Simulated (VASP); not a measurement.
The system is Si3Ge.

```
Si Ge
1.0
     2.65569    0.00000    0.00000
    -1.32784    2.29989    0.00000
     0.00000    0.00000   10.79171
Si Ge
3 1
Direct
  0.00000 0.00000 0.50000
  0.00000 0.00000 0.74153
  0.00000 0.00000 0.25847
  0.00000 0.00000 0.00000
```

The cell was built by a generator and needn't be a form met in nature.

The cell isn't the ideal one: random cell by space group and Wyckoff sites (P6/mmm, No. 191).

```yaml
Program: VASP 6.6.1
Task: relaxation of cell and atoms
Functional: PBE
Potentials_or_basis: VASP PAW PBE potentials, release 64 (Si, Ge_d)
Cutoff: 600 eV
k_mesh: 9 × 9 × 2
Occupations: gaussian, width 0.1 eV
Spin: no spin polarisation
```

At the start: pressure -0.5 GPa; volume 16.48 Å³/atom.

How do energy, volume and symmetry change on relaxing?

Over 9 steps the energy falls by 36.0 meV/atom and the volume is 16.04 Å³/atom (-2.7 %); space group P6/mmm (No. 191, to 0.05 Å).

Step by step:
```tsv
step	energy change (eV)	largest force (eV/Å)	pressure (GPa)	volume (Å³)
1	0.0000	0.1885	-0.49	65.91
2	-0.1373	0.0715	-1.28	65.33
3	-0.1373	0.0664	-1.46	65.34
4	-0.1418	0.1105	0.42	63.92
5	-0.1423	0.1007	0.10	64.24
6	-0.1423	0.0995	-0.08	64.29
7	-0.1423	0.1002	0.05	64.27
8	-0.1432	0.0667	0.01	64.23
9	-0.1439	0.0122	0.02	64.16
```

Final structure:
```
CELL_PARAMETERS angstrom
2.68917 0.00000 0.00000
-1.34458 2.32889 0.00000
0.00000 0.00000 10.24498
ATOMIC_POSITIONS crystal
Si 0.00000 0.00000 0.50000
Si 0.00000 0.00000 0.74211
Si 0.00000 0.00000 0.25789
Ge 0.00000 0.00000 0.00000
```

Timing: the PBE cell relaxation behind this (4 atoms in its input) needed 2.3 min (wall time) on one MPI rank of Intel Xeon Platinum 8559C (Emerald Rapids). Launch command: `mpirun -np 1 vasp_std > vasp.out`. The host was shared with other jobs.

Refining the calculation:

The output of the VASP run above holds a warning:

```
Your highest band is occupied at some k-points! Unless you are
performing a calculation for an insulator or semiconductor, without
unoccupied bands, you have included TOO FEW BANDS!! Please increase
the parameter NBANDS in file INCAR to ensure that the highest band
is unoccupied at all k-points. It is always recommended to include
a few unoccupied bands to accelerate the convergence of
molecular-dynamics runs (even for insulators or semiconductors),
since the presence of unoccupied bands improves wavefunction
prediction and helps to suppress 'band-crossings'.
```

With 17 bands the highest one wasn't always empty. A run without an empty band can't tell whether further states should be occupied, and if they should, its results are off.

So the calculation was run again with this line in the INCAR, and nothing else changed:

```
NBANDS = 24
```

The warning no longer appears.

|  | first run | second run |
| --- | --- | --- |
| relaxed volume per atom (Å³) | 16.04 | 16.13 |
| relaxed length of the first cell vector (Å) | 2.689 | 2.693 |
| relaxed length of the third cell vector (Å) | 10.245 | 10.272 |

The relaxed cell differs a little between the runs, which may also reflect where each relaxation stopped.

Both runs used VASP 6.6.1, the later one in a build with local bug fixes that don't change this comparison. The second took 202 s on one core of an Intel Xeon 6975P-C, on a shared host.
